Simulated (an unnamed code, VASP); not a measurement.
# HfSc (Hf-Sc stack, (100) layers): VASP beside the unnamed code

Aim: how closely do two programs agree when they are given the same cell, functional and k mesh? The cell is taken from a series of runs on this material, whose earlier steps may have relaxed, scaled, displaced or heated it; both programs get it as it stands.

Program: the unnamed code. Level of theory: plane waves, with VASP 6.6.1 beside it; LDA. Results are calculated unless marked as measured.

### 1. Starting point

The cell holds 2 atoms: 1 Hf and 1 Sc. Its edges and angles: a = 2.969 Å, b = 2.969 Å, c = 28.443 Å, α = 90.0°, β = 90.0°, γ = 90.0°. It derives from HfSc. Vacuum lies along c.

Coordinates:

```xyz
2
Lattice="2.9695 0.0000 0.0000 0.0000 2.9695 0.0000 0.0000 0.0000 28.4435" Properties=species:S:1:pos:R:3
Hf    0.0000    0.0000    5.6425
Sc    1.4847    1.4847    7.6792
```

### 2. VASP: zone-centre phonons, LDA

Second derivatives magnify differences that forces hide, and they need a tight electronic threshold.

Lines of VASP's logs that name or quote its potential files are left out.

Input file INCAR:

```
SYSTEM = HfSc
PREC = Accurate
ENCUT = 500
EDIFF = 1E-08
NELM = 120
ISMEAR = 1
SIGMA = 0.2
LREAL = .FALSE.
ALGO = Normal
GGA = PW92
NBANDS = 16
LASPH = .TRUE.
LORBIT = 11
LWAVE = .FALSE.
LCHARG = .FALSE.
ISIF = 2
LDIPOL = .TRUE.
IDIPOL = 3
DIPOL = 0.5 0.5 0.234
LVHAR = .TRUE.
IBRION = 8
GGA_COMPAT = .FALSE.
NELMDL = -8
KPAR = 2
```

Input file POSCAR:

```
HfSc
1.0
    2.9694554087      0.0000000000      0.0000000000
    0.0000000000      2.9694554087      0.0000000000
    0.0000000000      0.0000000000     28.4434864415
Hf Sc
1 1
Direct
    0.0000000000      0.0000000000      0.1983762877
    0.5000000000      0.5000000000      0.2699819084
```

Input file KPOINTS:

```
Automatic mesh
0
Gamma
6 6 1
0 0 0
```

The projector-augmented-wave data sets are Hf_pv and Sc_sv (LDA family, release 64).

The run is started by

```
> mpirun -np 2 vasp_std
```

Numbers of over 12 decimals in the logs are rounded to 6 here.

Output:

```text
[banner, memory and clock lines left out]
running    2 mpi-ranks, on    1 nodes
 distrk:  each k-point on    1 cores,    2 groups
 distr:  one band on    1 cores,    1 groups

 POSCAR found type information on POSCAR HfSc
 POSCAR found :  2 types and       2 ions
|                                                                             |
|               ----> ADVICE to this user running VASP <----                  |
|                                                                             |
|     You enforced a specific xc type in the INCAR file but a different       |
|     [... a line on the potential file left out ...]
|     I HOPE YOU KNOW WHAT YOU ARE DOING!                                     |
|                                                                             |

 LDA part: xc-table for (Slater(with rela. corr.)+PW92), standard interpolation
 POSCAR, INCAR and KPOINTS ok, starting setup
 FFT: planning ... GRIDC
 FFT: planning ... GRID_SOFT
 FFT: planning ... GRID
 WAVECAR not read
 entering main loop
       N       E                     dE             d eps       ncg     rms          rms(c)
DAV:   1     0.164120841481E+03    0.16412E+03   -0.10292E+04   456   0.925E+02
DAV:   2    -0.756586078816E+01   -0.17169E+03   -0.16735E+03   424   0.312E+02
DAV:   3    -0.179756661490E+02   -0.10410E+02   -0.98436E+01   496   0.776E+01
DAV:   4    -0.183585837732E+02   -0.38292E+00   -0.37229E+00   472   0.122E+01
DAV:   5    -0.183766910849E+02   -0.18107E-01   -0.18085E-01   504   0.361E+00
DAV:   6    -0.183768803630E+02   -0.18928E-03   -0.18916E-03   472   0.274E-01
DAV:   7    -0.183768889157E+02   -0.85527E-05   -0.85521E-05   512   0.647E-02
DAV:   8    -0.183768890261E+02   -0.11034E-06   -0.11002E-06   456   0.474E-03    0.474E+01
DAV:   9    -0.160076155711E+02    0.23693E+01   -0.93047E+00   520   0.272E+01    0.164E+01
DAV:  10    -0.176708864588E+02   -0.16633E+01   -0.26279E+01   496   0.233E+01    0.143E+01
DAV:  11    -0.162576276697E+02    0.14133E+01   -0.30255E+00   472   0.812E+00    0.999E+00
DAV:  12    -0.156014030228E+02    0.65622E+00   -0.34466E+00   552   0.725E+00    0.238E+00
DAV:  13    -0.156317821377E+02   -0.30379E-01   -0.80968E-01   504   0.395E+00    0.236E+00
DAV:  14    -0.155957984395E+02    0.35984E-01   -0.11045E-01   408   0.149E+00    0.169E+00
[...]
DAV:  29    -0.155784046021E+02   -0.44243E-05   -0.19819E-06   504   0.490E-03    0.883E-04
DAV:  30    -0.155784058740E+02   -0.12718E-05   -0.25608E-07   456   0.188E-03    0.189E-03
DAV:  31    -0.155784063602E+02   -0.48617E-06   -0.96333E-08   328   0.122E-03    0.143E-03
DAV:  32    -0.155784064502E+02   -0.90010E-07   -0.33314E-08   392   0.665E-04    0.817E-04
DAV:  33    -0.155784064946E+02   -0.44426E-07   -0.16570E-08   320   0.555E-04    0.361E-04
DAV:  34    -0.155784065650E+02   -0.70403E-07   -0.12896E-08   328   0.440E-04    0.641E-05
DAV:  35    -0.155784065894E+02   -0.24398E-07   -0.68382E-10   272   0.240E-04    0.635E-05
DAV:  36    -0.155784065946E+02   -0.51850E-08   -0.18691E-10   264   0.155E-04
   1 F= -.15578407E+02 E0= -.15573551E+02  d E =-.145679E-01
 Linear response reoptimize wavefunctions to high precision
DAV:   1    -0.155784065957E+02   -0.10805E-08   -0.71713E-11   320   0.117E-04
DAV:   2    -0.155784065957E+02   -0.41837E-10    0.76496E-11   208   0.588E-05
 Linear response DOF=           4
 Linear response progress:
  Degree of freedom:   1/  4
       N       E                     dE             d eps       ncg     rms          rms(c)
[...]
RMM:  21    -0.196748191261E+00    0.12187E-06   -0.11053E-06  1148   0.269E-04    0.399E-04
RMM:  22    -0.196748121739E+00    0.69523E-07   -0.81294E-07  1173   0.217E-04    0.106E-04
RMM:  23    -0.196748096627E+00    0.25112E-07   -0.64684E-07  1240   0.150E-04    0.490E-05
RMM:  24    -0.196748076757E+00    0.19869E-07   -0.52800E-07  1199   0.114E-04    0.303E-05
RMM:  25    -0.196748077785E+00   -0.10280E-08   -0.42434E-07  1144   0.906E-05    0.395E-05
RMM:  26    -0.196748082089E+00   -0.43041E-08   -0.36302E-07  1103   0.726E-05    0.628E-05
RMM:  27    -0.196748088667E+00   -0.65778E-08   -0.27867E-07  1133   0.661E-05    0.378E-05
RMM:  28    -0.196748088736E+00   -0.69174E-10   -0.21688E-07  1146   0.517E-05    0.306E-05
RMM:  29    -0.196748087715E+00    0.10214E-08   -0.16599E-07  1164   0.403E-05    0.360E-05
RMM:  30    -0.196748086904E+00    0.81135E-09   -0.13586E-07   903   0.324E-05    0.421E-05
RMM:  31    -0.196748087632E+00   -0.72843E-09   -0.10657E-07   914   0.275E-05    0.520E-05
RMM:  32    -0.196748087557E+00    0.75259E-10   -0.90404E-08  1140   0.260E-05    0.409E-05
 first order change of Fermi-energy  -0.12261E-01
 force on displaced ion       1 direction 1 :  -2.850   0.000  -0.006
 Linear response progress:
  Degree of freedom:   2/  4
       N       E                     dE             d eps       ncg     rms          rms(c)
RMM:   1    -0.318544567883E+00   -0.31854E+00    0.45294E+00   327   0.186E+01
RMM:   2    -0.322421880054E+00   -0.38773E-02   -0.17325E-01   533   0.323E+00    0.266E+00
RMM:   3    -0.112858722227E+01   -0.80617E+00   -0.10474E+00   719   0.595E+00    0.928E+00
RMM:   4    -0.267713221487E+00    0.86087E+00   -0.41755E-01   595   0.502E+00    0.381E-01
RMM:   5    -0.270779119560E+00   -0.30659E-02   -0.32851E-02   665   0.774E-01    0.339E-01
RMM:   6    -0.270788106901E+00   -0.89873E-05   -0.77520E-03   722   0.288E-01    0.246E-01
RMM:   7    -0.271098983671E+00   -0.31088E-03   -0.18965E-03   611   0.197E-01    0.158E-01
RMM:   8    -0.271354200971E+00   -0.25522E-03   -0.10843E-03   686   0.154E-01    0.136E-01
RMM:   9    -0.271448508568E+00   -0.94308E-04   -0.77552E-04   716   0.800E-02    0.673E-02
RMM:  10    -0.271451385839E+00   -0.28773E-05   -0.17036E-04   782   0.328E-02    0.644E-02
RMM:  11    -0.271447341317E+00    0.40445E-05   -0.13221E-04   747   0.198E-02    0.719E-02
RMM:  12    -0.271527554037E+00   -0.80213E-04   -0.62064E-05   688   0.257E-02    0.319E-02
RMM:  13    -0.271617601813E+00   -0.90048E-04   -0.32012E-05   685   0.193E-02    0.256E-02
RMM:  14    -0.271623897890E+00   -0.62961E-05   -0.22140E-06   716   0.866E-03    0.201E-02
[...]
RMM:  27    -0.271712793061E+00   -0.10424E-05    0.25174E-07   686   0.289E-04    0.632E-05
RMM:  28    -0.271713270937E+00   -0.47788E-06    0.26732E-07   773   0.146E-04    0.929E-05
RMM:  29    -0.271713825532E+00   -0.55459E-06    0.17022E-07   674   0.137E-04    0.421E-05
RMM:  30    -0.271714256670E+00   -0.43114E-06    0.17277E-07   760   0.815E-05    0.247E-05
RMM:  31    -0.271714646825E+00   -0.39016E-06    0.96611E-08   766   0.623E-05    0.305E-05
RMM:  32    -0.271714763683E+00   -0.11686E-06    0.72840E-08   717   0.453E-05    0.234E-05
RMM:  33    -0.271714820554E+00   -0.56871E-07    0.53825E-08   731   0.346E-05    0.690E-06
RMM:  34    -0.271714816100E+00    0.44543E-08    0.36784E-08   710   0.270E-05    0.678E-06
 first order change of Fermi-energy   0.32355E+00
 force on displaced ion       1 direction 3 :   0.000   0.000   1.666
 Linear response progress:
  Degree of freedom:   3/  4
       N       E                     dE             d eps       ncg     rms          rms(c)
RMM:   1    -0.704023331765E+00   -0.70402E+00   -0.10069E+02   535   0.243E+02
RMM:   2    -0.705145670081E+00   -0.11223E-02   -0.25434E-01   828   0.461E+00    0.167E-01
RMM:   3    -0.706890556972E+00   -0.17449E-02   -0.14037E-02   934   0.896E-01    0.618E-02
RMM:   4    -0.706307066438E+00    0.58349E-03   -0.16731E-03  1124   0.238E-01    0.331E-02
RMM:   5    -0.706157197148E+00    0.14987E-03   -0.17133E-04  1108   0.806E-02    0.432E-02
RMM:   6    -0.706094638427E+00    0.62559E-04   -0.35160E-05   985   0.438E-02    0.195E-02
RMM:   7    -0.706063695850E+00    0.30943E-04   -0.16409E-05  1109   0.190E-02    0.600E-03
RMM:   8    -0.706078178873E+00   -0.14483E-04   -0.56283E-06  1162   0.824E-03    0.368E-03
RMM:   9    -0.706112199046E+00   -0.34020E-04   -0.25263E-06  1117   0.487E-03    0.130E-03
RMM:  10    -0.706121296717E+00   -0.90977E-05   -0.13669E-06  1014   0.301E-03    0.518E-04
RMM:  11    -0.706124918234E+00   -0.36215E-05   -0.36277E-07  1179   0.138E-03    0.195E-04
RMM:  12    -0.706126670162E+00   -0.17519E-05   -0.29339E-07  1092   0.868E-04    0.132E-04
RMM:  13    -0.706127666750E+00   -0.99659E-06    0.10792E-06  1180   0.558E-04    0.589E-05
RMM:  14    -0.706127076847E+00    0.58990E-06   -0.45469E-08  1179   0.364E-04    0.808E-05
RMM:  15    -0.706127540366E+00   -0.46352E-06    0.31718E-07  1093   0.314E-04    0.224E-05
RMM:  16    -0.706127482247E+00    0.58119E-07   -0.10810E-11  1109   0.209E-04    0.389E-05
RMM:  17    -0.706127547874E+00   -0.65627E-07    0.14429E-07  1098   0.164E-04    0.292E-05
RMM:  18    -0.706127507948E+00    0.39927E-07    0.47016E-08  1057   0.128E-04    0.723E-05
RMM:  19    -0.706127582852E+00   -0.74904E-07    0.11847E-07  1018   0.117E-04    0.399E-05
RMM:  20    -0.706127597817E+00   -0.14965E-07    0.60029E-08  1092   0.820E-05    0.359E-05
RMM:  21    -0.706127601969E+00   -0.41516E-08    0.89518E-08  1070   0.614E-05    0.416E-05
 first order change of Fermi-energy   0.11100E-01
 force on displaced ion       2 direction 1 :  -2.857   0.000  -0.007
 Linear response progress:
  Degree of freedom:   4/  4
       N       E                     dE             d eps       ncg     rms          rms(c)
RMM:   1    -0.883773054776E+00   -0.88377E+00   -0.96504E+01   326   0.238E+02
RMM:   2    -0.920864243235E+00   -0.37091E-01   -0.26960E-01   534   0.518E+00    0.305E+00
RMM:   3    -0.202959704634E+01   -0.11087E+01   -0.13544E+00   695   0.749E+00    0.110E+01
RMM:   4    -0.838147023851E+00    0.11915E+01   -0.53991E-01   620   0.592E+00    0.459E-01
RMM:   5    -0.841962077573E+00   -0.38151E-02   -0.39659E-02   620   0.936E-01    0.527E-01
RMM:   6    -0.841546235233E+00    0.41584E-03   -0.91587E-03   675   0.361E-01    0.258E-01
RMM:   7    -0.841375899674E+00    0.17034E-03   -0.20471E-03   718   0.148E-01    0.144E-01
RMM:   8    -0.841782598240E+00   -0.40670E-03   -0.31846E-04   591   0.104E-01    0.128E-01
RMM:   9    -0.841598737889E+00    0.18386E-03   -0.29004E-04   610   0.905E-02    0.262E-02
RMM:  10    -0.841676803305E+00   -0.78065E-04   -0.86168E-05   703   0.294E-02    0.270E-02
RMM:  11    -0.841796717882E+00   -0.11991E-03   -0.42106E-05   565   0.335E-02    0.442E-03
RMM:  12    -0.841836168607E+00   -0.39451E-04   -0.18387E-05   704   0.111E-02    0.355E-03
RMM:  13    -0.841869349889E+00   -0.33181E-04   -0.10907E-05   666   0.656E-03    0.209E-03
RMM:  14    -0.841885042170E+00   -0.15692E-04   -0.74650E-06   672   0.444E-03    0.152E-03
[...]
RMM:  23    -0.841895850569E+00   -0.11730E-05   -0.12876E-08   693   0.253E-04    0.783E-05
RMM:  24    -0.841897036483E+00   -0.11859E-05   -0.23556E-08   650   0.191E-04    0.572E-05
RMM:  25    -0.841898383118E+00   -0.13466E-05    0.57488E-09   663   0.172E-04    0.308E-05
RMM:  26    -0.841898925256E+00   -0.54214E-06   -0.71061E-09   669   0.108E-04    0.247E-05
RMM:  27    -0.841899037933E+00   -0.11268E-06   -0.85731E-10   620   0.744E-05    0.178E-05
RMM:  28    -0.841899128521E+00   -0.90589E-07   -0.53135E-11   672   0.508E-05    0.191E-05
RMM:  29    -0.841899139820E+00   -0.11298E-07    0.20441E-10   667   0.374E-05    0.181E-05
RMM:  30    -0.841899132455E+00    0.73643E-08    0.29704E-10   603   0.300E-05    0.172E-05
 first order change of Fermi-energy   0.46678E+00
 force on displaced ion       2 direction 3 :  -0.000   0.000 -17.441
 Linear response finished
```

From OUTCAR (step 2):

```text
ion  position               nearest neighbor table
   1  0.000  0.000  0.198-   2 2.93   2 2.93   2 2.93   2 2.93
   2  0.500  0.500  0.270-   1 2.93   1 2.93   1 2.93   1 2.93

  LATTYP: Found a simple tetragonal cell.
 ALAT       =     2.9694554087
 C/A-ratio  =     9.5786878490

 Subroutine GETGRP returns: Found  8 space group operations
 (whereof  8 operations were pure point group operations)

The static configuration has the point symmetry C_4v.

 Found     10 irreducible k-points:

   k-points           NKPTS =     10   k-points in BZ     NKDIM =     10   number of bands    NBANDS=     16

   dimension x,y,z NGX =    24 NGY =   24 NGZ =  210
   dimension x,y,z NGXF=    48 NGYF=   48 NGZF=  420

   ENCUT  =  500.0 eV  36.75 Ry    6.06 a.u.   5.41  5.41 51.86*2*pi/ulx,y,z

   NELECT =      21.0000    total number of electrons

 k-points in reciprocal lattice and weights: Automatic mesh
   0.00000000  0.00000000  0.00000000       0.028
   0.16666667  0.00000000  0.00000000       0.111
   0.33333333  0.00000000  0.00000000       0.111
   0.50000000  0.00000000  0.00000000       0.056
   0.16666667  0.16666667  0.00000000       0.111
   0.33333333  0.16666667  0.00000000       0.222
   0.50000000  0.16666667  0.00000000       0.111
   0.33333333  0.33333333  0.00000000       0.111
   0.50000000  0.33333333  0.00000000       0.111
   0.50000000  0.50000000  0.00000000       0.028

 dipolmoment           0.000000      0.000000     -0.032218 electrons x Angstroem

 average (electrostatic) potential at core
       1 -44.3868       2 -52.4502

  Total       -0.0066109     -0.0066109      0.0975756      0.0000000     -0.0000000      0.0000000
  in kB       -0.0422316     -0.0422316      0.6233265      0.0000000     -0.0000000      0.0000000
  external PRESSURE =       0.1796211 kB  Pullay stress =       0.0000000 kB

  energy-cutoff  :      500.00
  volume of cell :      250.81
      direct lattice vectors                 reciprocal lattice vectors
     2.969455409  0.000000000  0.000000000     0.336762087  0.000000000  0.000000000
     0.000000000  2.969455409  0.000000000     0.000000000  0.336762087  0.000000000
     0.000000000  0.000000000 28.443486441     0.000000000  0.000000000  0.035157434

 POSITION                                       TOTAL-FORCE (eV/Angst)
 -----------------------------------------------------------------------------------
      0.00000      0.00000      5.64251         0.000000      0.000000     -0.054766
      1.48473      1.48473      7.67923        -0.000000      0.000000      0.054766
 -----------------------------------------------------------------------------------
    total drift:                                0.000000     -0.000000     -0.000203

 Eigenvectors and eigenvalues of the dynamical matrix
 ----------------------------------------------------

   1 f  =    9.968674 THz    62.635029 2PiTHz  332.519186 cm-1    41.227106 meV
             X         Y         Z           dx          dy          dz
      0.000000  0.000000  5.642513     0.000000   -0.000000   -0.207115
      1.484728  1.484728  7.679227     0.000000    0.000000    0.978317

   2 f  =    4.408371 THz    27.698610 2PiTHz  147.047420 cm-1    18.231548 meV
             X         Y         Z           dx          dy          dz
      0.000000  0.000000  5.642513    -0.448085    0.000000    0.000000
      1.484728  1.484728  7.679227     0.893991    0.000000    0.000000

   3 f  =    4.408371 THz    27.698610 2PiTHz  147.047420 cm-1    18.231548 meV
             X         Y         Z           dx          dy          dz
      0.000000  0.000000  5.642513     0.000000    0.448085   -0.000000
      1.484728  1.484728  7.679227     0.000000   -0.893991    0.000000

   4 f/i=    0.002276 THz     0.014300 2PiTHz    0.075915 cm-1     0.009412 meV
             X         Y         Z           dx          dy          dz
      0.000000  0.000000  5.642513     0.000000   -0.893991   -0.000000
      1.484728  1.484728  7.679227     0.000000   -0.448085    0.000000

   5 f/i=    0.002276 THz     0.014300 2PiTHz    0.075915 cm-1     0.009412 meV
             X         Y         Z           dx          dy          dz
      0.000000  0.000000  5.642513     0.893991    0.000000    0.000000
      1.484728  1.484728  7.679227     0.448085    0.000000    0.000000

   6 f/i=    2.614702 THz    16.428654 2PiTHz   87.217054 cm-1    10.813532 meV
             X         Y         Z           dx          dy          dz
      0.000000  0.000000  5.642513     0.000000   -0.000000   -0.978317
      1.484728  1.484728  7.679227     0.000000    0.000000   -0.207115

 ELASTIC MODULI CONTR FROM IONIC RELAXATION (kBar)
 Direction    XX          YY          ZZ          XY          YZ          ZX
 --------------------------------------------------------------------------------
 XX        -635.7518   -635.7518   -814.9197      0.0000     -0.0000      0.0000
 YY        -635.7518   -635.7518   -814.9197      0.0000     -0.0000      0.0000
 ZZ        -814.9197   -814.9197  -1044.5808      0.0000     -0.0000      0.0000
 XY           0.0000      0.0000      0.0000      0.0000      0.0000      0.0000
 YZ          -0.0000     -0.0000     -0.0000      0.0000   -111.5422      0.0000
 ZX           0.0000      0.0000      0.0000      0.0000      0.0000    -54.9396
 --------------------------------------------------------------------------------

 vacuum level on the upper side and lower side of the slab         1.190         1.852
```

This run has no spin polarisation. Its electron count is odd, so without a moment it is a metal by construction. Energies printed during the response cycles are not total energies of the cell. Harder data sets than Hf_pv exist (the GW ones), and pressures, volumes and forces can shift noticeably with them.

### Correction: the dipole correction in a response run

The input of VASP's phonon run in step 2 combines linear response (IBRION = 8) with the dipole correction (LDIPOL). VASP doesn't warn of that, but in this version the combination can spoil the modes that move atoms along the normal. The modes show it: a free slab can be moved in any direction at no cost, so three of them must be zero, yet only two lie within 10 cm⁻¹ of zero.

The rerun leaves the dipole correction out. Changes to INCAR:

```diff
-LDIPOL = .TRUE.
-IDIPOL = 3
-DIPOL = 0.5 0.5 0.234
-LVHAR = .TRUE.
```

The runs side by side:

| run | LDIPOL |
| --- | --- |
| first run | on |
| rerun | off |
| finite displacements | on |

The modes in cm⁻¹, with imaginary ones negative and each column sorted, so that a row need not be the same vibration throughout:

| no. | first run | rerun | finite displacements |
| --- | --- | --- | --- |
| 1 | -87.2 | -0.1 | 0.0 |
| 2 | -0.1 | 0.0 | 0.0 |
| 3 | -0.1 | 0.0 | 0.0 |
| 4 | 147.0 | 147.0 | 146.3 |
| 5 | 147.0 | 147.0 | 146.3 |
| 6 | 332.5 | 237.3 | 237.2 |

Finite displacements (IBRION = 6) are an independent check, and do work with the dipole correction. Row by row, the rerun and that check differ by at most 0.7 cm⁻¹. The first run was on 2 MPI ranks of Intel Xeon Platinum 8559C (Emerald Rapids), shared host. The new runs used another build of VASP 6.6.1, on 2 MPI ranks of AMD EPYC (Zen 4) in a virtual machine, shared host.

Row by row, the first run and the rerun differ most at no. 1 (-87.2 against -0.1 cm⁻¹) and no. 6 (332.5 against 237.3 cm⁻¹). These values supersede the first ones. Other numbers and conclusions above still rest on the first settings, and may be off too.

[end of part 1 of 2]

[Lines on the potential files, build, host, timing and source positions are cut from VASP's logs without a mark.]

[Logs are printed without paths, hosts, clocks, repeated set-up lines and the standing remarks that a program may print on its own settings, such as how far it seeks lower states.]

[Hosts, paths, dates, database ids (printed as entryN), source tags and the programs' standing remarks are cut or masked in the printed files.]

[VASP runs that did not converge can be left out without a line of their own.]
